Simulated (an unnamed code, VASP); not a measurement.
# InAs: VASP beside the unnamed code, part 2 of 2

One calculation is typed for both programs; each brings its own data sets. How far apart do they land? The cell is taken from a series of runs on this material, whose earlier steps may have relaxed, scaled, displaced or heated it; both programs get it as it stands.

VASP 6.6.1 and the unnamed code.

So far: The structure; the unnamed code: zone-centre phonons, PBE.

## 3. VASP: zone-centre phonons, PBE

Level of this step: PBE; plane waves and PAW (In_d, As) (VASP).

The same cell, functional and mesh now go to VASP, with its own data sets.

Lines of VASP's logs that name or quote its potential files are left out.

INCAR reads:

```
SYSTEM = InAs
PREC = Accurate
ENCUT = 500
EDIFF = 1E-08
NELM = 120
ISMEAR = 0
SIGMA = 0.01
LREAL = .FALSE.
ALGO = Normal
GGA = PE
NBANDS = 15
LORBIT = 11
LWAVE = .FALSE.
LCHARG = .FALSE.
ISIF = 2
LDIPOL = .TRUE.
IDIPOL = 3
DIPOL = 0.5 0.5 0.4
LVHAR = .TRUE.
IBRION = 8
LASPH = .TRUE.
GGA_COMPAT = .FALSE.
EFERMI = MIDGAP
NELMDL = -8
KPAR = 2
```

POSCAR reads:

```
InAs
1.0
    4.5788951983      0.0000000000      0.0000000000
   -2.2894475991      3.7766091076      0.0000000000
    0.0000000000      0.0000000000     25.0000000000
In As
1 1
Direct
    0.3305122812      0.6610245625      0.4120494814
    0.6694877188      0.3389754375      0.3879505186
```

KPOINTS reads:

```
Automatic mesh
0
Gamma
9 9 1
0 0 0
```

The projector-augmented-wave data sets are In_d and As (PBE family, release 64).

Started as:

```bash
$ mpirun -np 2 vasp_std
```

Numbers of over 12 decimals in the logs are rounded to 6 here.

What it wrote:

```text
[banner, memory and clock lines left out]
running    2 mpi-ranks, on    1 nodes
 distrk:  each k-point on    1 cores,    2 groups
 distr:  one band on    1 cores,    1 groups

 POSCAR found type information on POSCAR InAs
 POSCAR found :  2 types and       2 ions
 LDA part: xc-table for (Slater+PW92), standard interpolation
 POSCAR, INCAR and KPOINTS ok, starting setup
 FFT: planning ... GRIDC
 FFT: planning ... GRID_SOFT
 FFT: planning ... GRID
 WAVECAR not read
 entering main loop
       N       E                     dE             d eps       ncg     rms          rms(c)
DAV:   1     0.102041863793E+03    0.10204E+03   -0.61482E+03   886   0.775E+02
DAV:   2     0.286239040244E+01   -0.99179E+02   -0.96447E+02   925   0.205E+02
DAV:   3    -0.696004284581E+01   -0.98224E+01   -0.97612E+01   963   0.720E+01
DAV:   4    -0.728385456048E+01   -0.32381E+00   -0.32338E+00  1010   0.169E+01
DAV:   5    -0.729650497025E+01   -0.12650E-01   -0.12645E-01  1173   0.269E+00
DAV:   6    -0.729691690910E+01   -0.41194E-03   -0.41193E-03  1045   0.353E-01
DAV:   7    -0.729693161913E+01   -0.14710E-04   -0.14710E-04  1201   0.483E-02
DAV:   8    -0.729693177968E+01   -0.16055E-06   -0.16052E-06  1106   0.561E-03    0.382E+00
DAV:   9    -0.690439356692E+01    0.39254E+00   -0.89921E-01  1176   0.109E+01    0.207E+00
DAV:  10    -0.687902111425E+01    0.25372E-01   -0.19835E-01  1016   0.275E+00    0.656E-01
DAV:  11    -0.687461787249E+01    0.44032E-02   -0.17859E-02  1051   0.135E+00    0.265E-01
DAV:  12    -0.687323221128E+01    0.13857E-02   -0.34834E-03  1065   0.394E-01    0.116E-01
DAV:  13    -0.687279218940E+01    0.44002E-03   -0.65129E-04  1037   0.189E-01    0.682E-02
DAV:  14    -0.687237678312E+01    0.41541E-03   -0.57540E-04  1023   0.121E-01    0.338E-02
[...]
DAV:  23    -0.687322563058E+01   -0.60844E-05   -0.18994E-07   896   0.139E-03    0.185E-04
DAV:  24    -0.687322705878E+01   -0.14282E-05   -0.26803E-08   788   0.517E-04    0.911E-05
DAV:  25    -0.687322786687E+01   -0.80808E-06   -0.16321E-08   767   0.349E-04    0.581E-05
DAV:  26    -0.687322801905E+01   -0.15218E-06   -0.92428E-10   739   0.166E-04    0.612E-05
DAV:  27    -0.687322811066E+01   -0.91614E-07   -0.42920E-10   704   0.169E-04    0.223E-05
DAV:  28    -0.687322813746E+01   -0.26801E-07    0.53068E-10   704   0.105E-04    0.255E-05
DAV:  29    -0.687322814884E+01   -0.11380E-07    0.12262E-09   718   0.522E-05    0.945E-06
DAV:  30    -0.687322815105E+01   -0.22105E-08    0.13574E-09   788   0.254E-05
   1 F= -.68732282E+01 E0= -.68732282E+01  d E =-.670954-115
 Linear response reoptimize wavefunctions to high precision
DAV:   1    -0.687322815506E+01   -0.40097E-08    0.13569E-09   557   0.206E-05
DAV:   2    -0.687322815502E+01    0.43201E-10    0.13839E-09   872   0.954E-06
DAV:   3    -0.687322815497E+01    0.47294E-10    0.13852E-09   676   0.594E-06
 Linear response DOF=           6
 Linear response progress:
  Degree of freedom:   1/  6
       N       E                     dE             d eps       ncg     rms          rms(c)
RMM:   1    -0.234431279607E+00   -0.23443E+00   -0.15590E-01  1666   0.448E+00
RMM:   2    -0.236402894612E+00   -0.19716E-02   -0.12028E-02  2124   0.982E-01    0.843E-02
RMM:   3    -0.236330201451E+00    0.72693E-04   -0.14131E-03  2263   0.301E-01    0.433E-02
RMM:   4    -0.236147111084E+00    0.18309E-03   -0.14843E-04  2421   0.104E-01    0.273E-02
RMM:   5    -0.236073670469E+00    0.73441E-04   -0.24400E-05  2306   0.412E-02    0.478E-03
RMM:   6    -0.236060909373E+00    0.12761E-04   -0.37948E-06  2545   0.169E-02    0.196E-03
RMM:   7    -0.236062952630E+00   -0.20433E-05   -0.12899E-06  2613   0.519E-03    0.170E-03
RMM:   8    -0.236060068241E+00    0.28844E-05    0.37341E-07  2478   0.244E-03    0.106E-03
RMM:   9    -0.236063003514E+00   -0.29353E-05    0.92633E-07  2424   0.142E-03    0.472E-04
RMM:  10    -0.236063588678E+00   -0.58516E-06    0.58618E-07  2724   0.652E-04    0.113E-04
RMM:  11    -0.236064267296E+00   -0.67862E-06    0.30393E-07  2616   0.337E-04    0.186E-04
RMM:  12    -0.236064322468E+00   -0.55172E-07    0.14590E-07  2561   0.176E-04    0.184E-04
RMM:  13    -0.236064013091E+00    0.30938E-06    0.15993E-08  2581   0.114E-04    0.443E-05
RMM:  14    -0.236063934418E+00    0.78672E-07    0.15963E-08  2659   0.693E-05    0.193E-05
RMM:  15    -0.236063953648E+00   -0.19230E-07    0.23616E-08  2569   0.389E-05    0.303E-05
RMM:  16    -0.236064031307E+00   -0.77659E-07    0.11653E-08  2542   0.312E-05    0.176E-06
RMM:  17    -0.236064032009E+00   -0.70179E-09    0.10033E-08  2591   0.222E-05    0.298E-06
 first order change of Fermi-energy  -0.72246E-04
 force on displaced ion       1 direction 1 :  -6.715   0.014   0.009
 Linear response progress:
  Degree of freedom:   2/  6
       N       E                     dE             d eps       ncg     rms          rms(c)
RMM:   1    -0.233834356241E+00   -0.23383E+00   -0.14984E-01  1009   0.452E+00
RMM:   2    -0.235978783772E+00   -0.21444E-02   -0.12555E-02  1281   0.100E+00    0.864E-02
RMM:   3    -0.235890290270E+00    0.88494E-04   -0.16085E-03  1395   0.311E-01    0.414E-02
RMM:   4    -0.235706868562E+00    0.18342E-03   -0.16515E-04  1502   0.110E-01    0.285E-02
RMM:   5    -0.235626530608E+00    0.80338E-04   -0.33783E-05  1420   0.431E-02    0.400E-03
[...]
RMM:  11    -0.239244339856E+00   -0.10659E-05   -0.25026E-06  1563   0.365E-03    0.557E-04
RMM:  12    -0.239240117123E+00    0.42227E-05   -0.65299E-07  1446   0.236E-03    0.352E-04
RMM:  13    -0.239234313029E+00    0.58041E-05   -0.42913E-07  1386   0.179E-03    0.146E-04
RMM:  14    -0.239232007607E+00    0.23054E-05   -0.78022E-08  1417   0.935E-04    0.103E-04
RMM:  15    -0.239231250518E+00    0.75709E-06   -0.35136E-08  1555   0.556E-04    0.529E-05
RMM:  16    -0.239231019808E+00    0.23071E-06   -0.67071E-09  1526   0.271E-04    0.850E-05
RMM:  17    -0.239231000274E+00    0.19534E-07   -0.49041E-10  1603   0.123E-04    0.838E-05
RMM:  18    -0.239231276785E+00   -0.27651E-06   -0.69691E-10  1490   0.101E-04    0.241E-05
RMM:  19    -0.239231406433E+00   -0.12965E-06   -0.15534E-09  1534   0.952E-05    0.363E-05
RMM:  20    -0.239231870685E+00   -0.46425E-06    0.16368E-10  1390   0.543E-05    0.124E-05
RMM:  21    -0.239232376969E+00   -0.50628E-06   -0.74657E-10  1549   0.588E-05    0.183E-05
RMM:  22    -0.239232379840E+00   -0.28706E-08    0.21852E-11  1529   0.218E-05    0.184E-05
 first order change of Fermi-energy   0.12636E+01
 force on displaced ion       1 direction 3 :   0.000   0.093  -1.145
 Linear response progress:
  Degree of freedom:   4/  6
       N       E                     dE             d eps       ncg     rms          rms(c)
RMM:   1    -0.483789312158E-01   -0.48379E-01    0.52793E-02  2456   0.146E+00
RMM:   2    -0.439583485921E-01    0.44206E-02    0.20252E-03  2059   0.591E-01    0.106E-01
RMM:   3    -0.448762912994E-01   -0.91794E-03   -0.16223E-03  2223   0.218E-01    0.478E-02
RMM:   4    -0.450693695855E-01   -0.19308E-03   -0.15867E-04  2259   0.787E-02    0.146E-02
RMM:   5    -0.451116487014E-01   -0.42279E-04   -0.20742E-05  2442   0.315E-02    0.734E-03
RMM:   6    -0.450958542613E-01    0.15794E-04   -0.36324E-06  2334   0.117E-02    0.151E-03
RMM:   7    -0.451063513604E-01   -0.10497E-04   -0.40395E-07  2524   0.395E-03    0.106E-03
RMM:   8    -0.451085798357E-01   -0.22285E-05    0.13717E-07  2524   0.170E-03    0.706E-04
RMM:   9    -0.451106169705E-01   -0.20371E-05    0.18488E-07  2209   0.100E-03    0.894E-05
RMM:  10    -0.451106987959E-01   -0.81825E-07   -0.77019E-08  2657   0.424E-04    0.711E-05
RMM:  11    -0.451108585442E-01   -0.15975E-06   -0.43865E-08  2328   0.204E-04    0.281E-05
RMM:  12    -0.451109237759E-01   -0.65232E-07    0.13037E-08  2729   0.742E-05    0.134E-05
RMM:  13    -0.451109290391E-01   -0.52632E-08    0.12227E-08  2561   0.314E-05    0.717E-06
 first order change of Fermi-energy  -0.20651E-03
 force on displaced ion       2 direction 1 :  -6.691   0.003  -0.002
 Linear response progress:
  Degree of freedom:   5/  6
       N       E                     dE             d eps       ncg     rms          rms(c)
RMM:   1    -0.473378033275E-01   -0.47338E-01    0.57106E-02  1508   0.146E+00
RMM:   2    -0.436484720251E-01    0.36893E-02    0.17983E-03  1284   0.588E-01    0.102E-01
RMM:   3    -0.445353775955E-01   -0.88691E-03   -0.15902E-03  1363   0.213E-01    0.469E-02
RMM:   4    -0.447271625001E-01   -0.19178E-03   -0.14638E-04  1397   0.759E-02    0.140E-02
RMM:   5    -0.447721869561E-01   -0.45024E-04   -0.19509E-05  1472   0.290E-02    0.652E-03
RMM:   6    -0.447641800915E-01    0.80069E-05   -0.42795E-06  1423   0.113E-02    0.112E-03
RMM:   7    -0.447696056193E-01   -0.54255E-05   -0.51368E-07  1572   0.392E-03    0.112E-03
RMM:   8    -0.447707726579E-01   -0.11670E-05   -0.43262E-08  1558   0.128E-03    0.107E-03
RMM:   9    -0.447711498926E-01   -0.37723E-06   -0.80153E-08  1525   0.558E-04    0.734E-04
RMM:  10    -0.447736327101E-01   -0.24828E-05    0.39074E-08  1330   0.792E-04    0.569E-04
RMM:  11    -0.447736415502E-01   -0.88401E-08    0.13525E-07  1579   0.329E-04    0.283E-04
RMM:  12    -0.447736394532E-01    0.20971E-08    0.19679E-08  1635   0.113E-04    0.266E-04
 first order change of Fermi-energy  -0.18972E-01
 force on displaced ion       2 direction 2 :  -0.000  -7.150   0.096
 Linear response progress:
  Degree of freedom:   6/  6
       N       E                     dE             d eps       ncg     rms          rms(c)
RMM:   1    -0.553187465679E-01   -0.55319E-01    0.32170E-02  1542   0.101E+00
RMM:   2    -0.544772768936E-01    0.84147E-03   -0.10121E-03  1359   0.245E-01    0.773E-02
RMM:   3    -0.539558979086E-01    0.52138E-03   -0.11732E-03  1348   0.173E-01    0.258E-02
RMM:   4    -0.539599131520E-01   -0.40152E-05   -0.13462E-04  1497   0.746E-02    0.175E-02
RMM:   5    -0.540022370687E-01   -0.42324E-04   -0.14562E-05  1358   0.287E-02    0.860E-03
RMM:   6    -0.540771090223E-01   -0.74872E-04   -0.83591E-06  1451   0.156E-02    0.307E-03
RMM:   7    -0.541234240362E-01   -0.46315E-04   -0.18512E-06  1407   0.693E-03    0.206E-03
RMM:   8    -0.541727361458E-01   -0.49312E-04   -0.15392E-06  1447   0.482E-03    0.845E-04
RMM:   9    -0.541811549346E-01   -0.84188E-05   -0.77995E-07  1366   0.290E-03    0.487E-04
RMM:  10    -0.541864874898E-01   -0.53326E-05   -0.85653E-07  1503   0.205E-03    0.271E-04
RMM:  11    -0.541863173025E-01    0.17019E-06   -0.33737E-07  1391   0.137E-03    0.166E-04
RMM:  12    -0.541846460734E-01    0.16712E-05   -0.17858E-07  1432   0.855E-04    0.124E-04
RMM:  13    -0.541826249229E-01    0.20212E-05   -0.80371E-08  1445   0.598E-04    0.625E-05
RMM:  14    -0.541816436332E-01    0.98129E-06   -0.10970E-08  1439   0.304E-04    0.547E-05
RMM:  15    -0.541808503847E-01    0.79325E-06   -0.94968E-09  1500   0.226E-04    0.196E-05
RMM:  16    -0.541808682662E-01   -0.17882E-07   -0.16214E-09  1527   0.985E-05    0.207E-05
RMM:  17    -0.541809354073E-01   -0.67141E-07   -0.13279E-09  1545   0.548E-05    0.173E-05
RMM:  18    -0.541811491825E-01   -0.21378E-06    0.16795E-08  1522   0.542E-05    0.424E-06
RMM:  19    -0.541812279430E-01   -0.78760E-07    0.76098E-09  1554   0.226E-05    0.643E-06
RMM:  20    -0.541814685685E-01   -0.24063E-06   -0.83270E-09  1539   0.291E-05    0.521E-06
RMM:  21    -0.541816032558E-01   -0.13469E-06   -0.41649E-10  1482   0.184E-05    0.442E-06
RMM:  22    -0.541816671352E-01   -0.63879E-07   -0.13514E-08  1544   0.132E-05    0.654E-07
RMM:  23    -0.541816910356E-01   -0.23900E-07   -0.14976E-09  1391   0.852E-06    0.138E-06
RMM:  24    -0.541816937849E-01   -0.27493E-08   -0.38451E-09  1309   0.713E-06    0.155E-06
 first order change of Fermi-energy  -0.11234E+01
 force on displaced ion       2 direction 3 :   0.000   0.105  -2.521
 Linear response finished
```

Hardware: 2 MPI ranks of Intel Xeon Platinum 8375C at 2.90GHz (Ice Lake), shared host.

From OUTCAR (step 3):

```text
ion  position               nearest neighbor table
   1  0.331  0.661  0.412-   2 2.63   2 2.66   2 2.66
   2  0.669  0.339  0.388-   1 2.63   1 2.66   1 2.66

  LATTYP: Found a base centered orthorhombic cell.
 ALAT       =     4.5788951983
 B/A-ratio  =     1.6495721977
 C/A-ratio  =     5.4598323214

 Subroutine GETGRP returns: Found  2 space group operations
 (whereof  2 operations were pure point group operations)

The static configuration has the point symmetry C_1h.

 Found     25 irreducible k-points:

   k-points           NKPTS =     25   k-points in BZ     NKDIM =     25   number of bands    NBANDS=     15

   dimension x,y,z NGX =    36 NGY =   32 NGZ =  192
   dimension x,y,z NGXF=    72 NGYF=   64 NGZF=  384

   ENCUT  =  500.0 eV  36.75 Ry    6.06 a.u.   8.35  8.05 45.58*2*pi/ulx,y,z

   NELECT =      18.0000    total number of electrons

 k-points in reciprocal lattice and weights: Automatic mesh
   0.00000000  0.00000000  0.00000000       0.012
   0.11111111  0.00000000  0.00000000       0.049
   0.22222222 -0.00000000  0.00000000       0.049
   0.33333333 -0.00000000  0.00000000       0.049
   0.44444444 -0.00000000  0.00000000       0.049
   0.00000000  0.11111111  0.00000000       0.025
   0.11111111  0.11111111  0.00000000       0.049
   0.22222222  0.11111111  0.00000000       0.049
   0.33333333  0.11111111  0.00000000       0.049
[...]
0.00000000  0.44444444  0.00000000       0.025
   0.11111111  0.44444444  0.00000000       0.025

 dipolmoment           0.000000      0.000000     -0.077192 electrons x Angstroem

 average (electrostatic) potential at core
       1-104.6729       2 -57.5319

  Total       -1.8053320     -0.6900915     -0.0077953     -0.0000000     -0.0003481     -0.0000000
  in kB       -6.6905977     -2.5574935     -0.0288896     -0.0000000     -0.0012900     -0.0000000
  external PRESSURE =      -3.0923270 kB  Pullay stress =       0.0000000 kB

  energy-cutoff  :      500.00
  volume of cell :      432.32
      direct lattice vectors                 reciprocal lattice vectors
     4.578895198  0.000000000  0.000000000     0.218393293  0.132393898  0.000000000
    -2.289447599  3.776609108  0.000000000     0.000000000  0.264787795  0.000000000
     0.000000000  0.000000000 25.000000000     0.000000000  0.000000000  0.040000000

 POSITION                                       TOTAL-FORCE (eV/Angst)
 -----------------------------------------------------------------------------------
     -0.00000      2.49643     10.30124        -0.000000     -0.000725      0.002540
      2.28945      1.28018      9.69876         0.000000      0.000725     -0.002540
 -----------------------------------------------------------------------------------
    total drift:                               -0.000007     -0.000953     -0.000093

 Eigenvectors and eigenvalues of the dynamical matrix
 ----------------------------------------------------

   1 f  =    6.208738 THz    39.010651 2PiTHz  207.101206 cm-1    25.677265 meV
             X         Y         Z           dx          dy          dz
     -0.000000  2.496431 10.301237     0.000000    0.628181   -0.010833
      2.289448  1.280178  9.698763    -0.000000   -0.777838    0.015484

   2 f  =    6.009943 THz    37.761585 2PiTHz  200.470116 cm-1    24.855115 meV
             X         Y         Z           dx          dy          dz
     -0.000000  2.496431 10.301237     0.629081   -0.000000    0.000000
      2.289448  1.280178  9.698763    -0.777340    0.000000   -0.000000

   3 f  =    3.309131 THz    20.791885 2PiTHz  110.380739 cm-1    13.685461 meV
             X         Y         Z           dx          dy          dz
     -0.000000  2.496431 10.301237    -0.000000    0.012207    0.492870
      2.289448  1.280178  9.698763     0.000000   -0.014323   -0.869899

   4 f/i=    0.000673 THz     0.004231 2PiTHz    0.022459 cm-1     0.002785 meV
             X         Y         Z           dx          dy          dz
     -0.000000  2.496431 10.301237    -0.000000    0.777970    0.002377
      2.289448  1.280178  9.698763    -0.000000    0.628294    0.001919

   5 f/i=    0.005413 THz     0.034011 2PiTHz    0.180561 cm-1     0.022387 meV
             X         Y         Z           dx          dy          dz
     -0.000000  2.496431 10.301237     0.777340    0.000000    0.000000
      2.289448  1.280178  9.698763     0.629081    0.000000    0.000000

   6 f/i=    0.547527 THz     3.440216 2PiTHz   18.263547 cm-1     2.264390 meV
             X         Y         Z           dx          dy          dz
     -0.000000  2.496431 10.301237     0.000000    0.001218   -0.870032
      2.289448  1.280178  9.698763     0.000000    0.003288   -0.492983

 ELASTIC MODULI CONTR FROM IONIC RELAXATION (kBar)
 Direction    XX          YY          ZZ          XY          YZ          ZX
 --------------------------------------------------------------------------------
 XX        -157.4476   -124.3071   -132.8489     -0.0000     -9.4381     -0.0000
 YY        -124.3071   -174.7405   -134.9567     -0.0000     13.7112      0.0000
 ZZ        -132.8489   -134.9567   -123.8983     -0.0000      0.3444     -0.0000
 XY          -0.0000     -0.0000     -0.0000    -12.7134      0.0000    -11.4269
 YZ          -9.4381     13.7112      0.3444      0.0000     -6.4126     -0.0000
 ZX          -0.0000      0.0000     -0.0000    -11.4269     -0.0000    -10.2707
 --------------------------------------------------------------------------------

 vacuum level on the upper side and lower side of the slab         0.765         1.573
```

The gap is read on the k-mesh alone, so it is an upper bound where the band edges lie off the mesh. Energies printed during the response cycles are not total energies of the cell.

## 4. Differences

Known differences besides the potentials themselves: fixed occupations in the unnamed code, narrow Gaussian smearing in VASP; the unnamed code cuts the interaction across the vacuum, VASP repeats the sheet with a dipole correction (LDIPOL); the data sets hold 28 valence electrons in the unnamed code (on its PAW soft_1 files) and 18 in VASP; the cutoff is 420 eV in the unnamed code and 500 eV in VASP. Total energies have different zeros and are not compared.

Compared:

```
                              quantity  unnamed  VASP  difference
frequency 1 of the sorted lists (cm⁻¹)     0.0  -18.3       +18.3
```

That frequency is where the two lists differ most. Here are all the zone-centre modes by rising frequency (cm⁻¹; imaginary ones negative). Three are rigid translations and should lie at zero:

```
program                                  modes
 unnamed    0.0, 0.0, 0.0, 113.7, 200.1, 206.9
   VASP  -18.3, -0.2, 0.0, 110.4, 200.5, 207.1
```

Not compared: the zone-centre modes one by one (VASP has an acoustic mode far from zero). Where the cell holds vacuum, a pressure given here is an average over it and none of the material.

## 5. Summary of results

* difference in frequency 1 of the sorted lists (zone-centre phonons, PBE): 18 cm⁻¹

**Reading.** The difference in frequency 1 of the sorted lists is 18 cm⁻¹ (zone-centre phonons, PBE). The data sets hold unlike numbers of valence electrons (28 in the unnamed code and 18 in VASP), so part of the differences may come from the potentials. What causes the difference of the zone-centre phonons, PBE pair stays open here. Such differences can come from data sets, numerical settings and the points named under the comparisons, not from the functional's error against experiment.

## A fault in the set-up: the dipole correction in a response run

The input of VASP's phonon run in step 3 combines linear response (IBRION = 8) with the dipole correction (LDIPOL). VASP doesn't warn of that, but in this version the combination can spoil the modes that move atoms along the normal. The modes show it: a free slab can be moved in any direction at no cost, so three of them must be zero, yet only two lie within 10 cm⁻¹ of zero.

The rerun leaves the dipole correction out. Changes to INCAR:

```diff
-LDIPOL = .TRUE.
-IDIPOL = 3
-DIPOL = 0.5 0.5 0.4
-LVHAR = .TRUE.
-KPAR = 2
+KPAR = 4
```

KPAR shares the k points among the ranks. The runs side by side:

| run | LDIPOL |
| --- | --- |
| first run | on |
| rerun | off |
| finite displacements | on |

The modes in cm⁻¹, with imaginary ones negative and each column sorted, so that a row need not be the same vibration throughout:

| no. | first run | rerun | finite displacements | unnamed code, unchanged |
| --- | --- | --- | --- | --- |
| 1 | -18.3 | -0.2 | -0.1 | 0.0 |
| 2 | -0.2 | -0.1 | 0.0 | 0.0 |
| 3 | 0.0 | -0.1 | 0.0 | 0.0 |
| 4 | 110.4 | 113.0 | 113.2 | 113.7 |
| 5 | 200.5 | 200.4 | 200.5 | 200.1 |
| 6 | 207.1 | 207.1 | 207.2 | 206.9 |

Finite displacements (IBRION = 6) are an independent check, and do work with the dipole correction. Row by row, the rerun and that check differ by at most 0.2 cm⁻¹. The first run was on 2 MPI ranks of Intel Xeon Platinum 8375C at 2.90GHz (Ice Lake), shared host. The new runs used another build of VASP 6.6.1, on 4 MPI ranks of AMD EPYC (Zen 3) in a virtual machine, shared host.

Row by row, the first run and the rerun differ most at no. 1 (-18.3 against -0.2 cm⁻¹). Row by row, the rerun and the unnamed code differ by at most 0.7 cm⁻¹. The new values replace the first ones. The other numbers above are still those of the first settings.

[Lines on the potential files, build, host, timing and source positions are cut from VASP's logs without a mark.]

[Logs are printed without paths, hosts, clocks, repeated set-up lines and the standing remarks that a program may print on its own settings, such as how far it seeks lower states.]

[Hosts, paths, dates, database ids (printed as entryN), source tags and the programs' standing remarks are cut or masked in the printed files.]

[VASP runs that did not converge can be left out without a line of their own.]
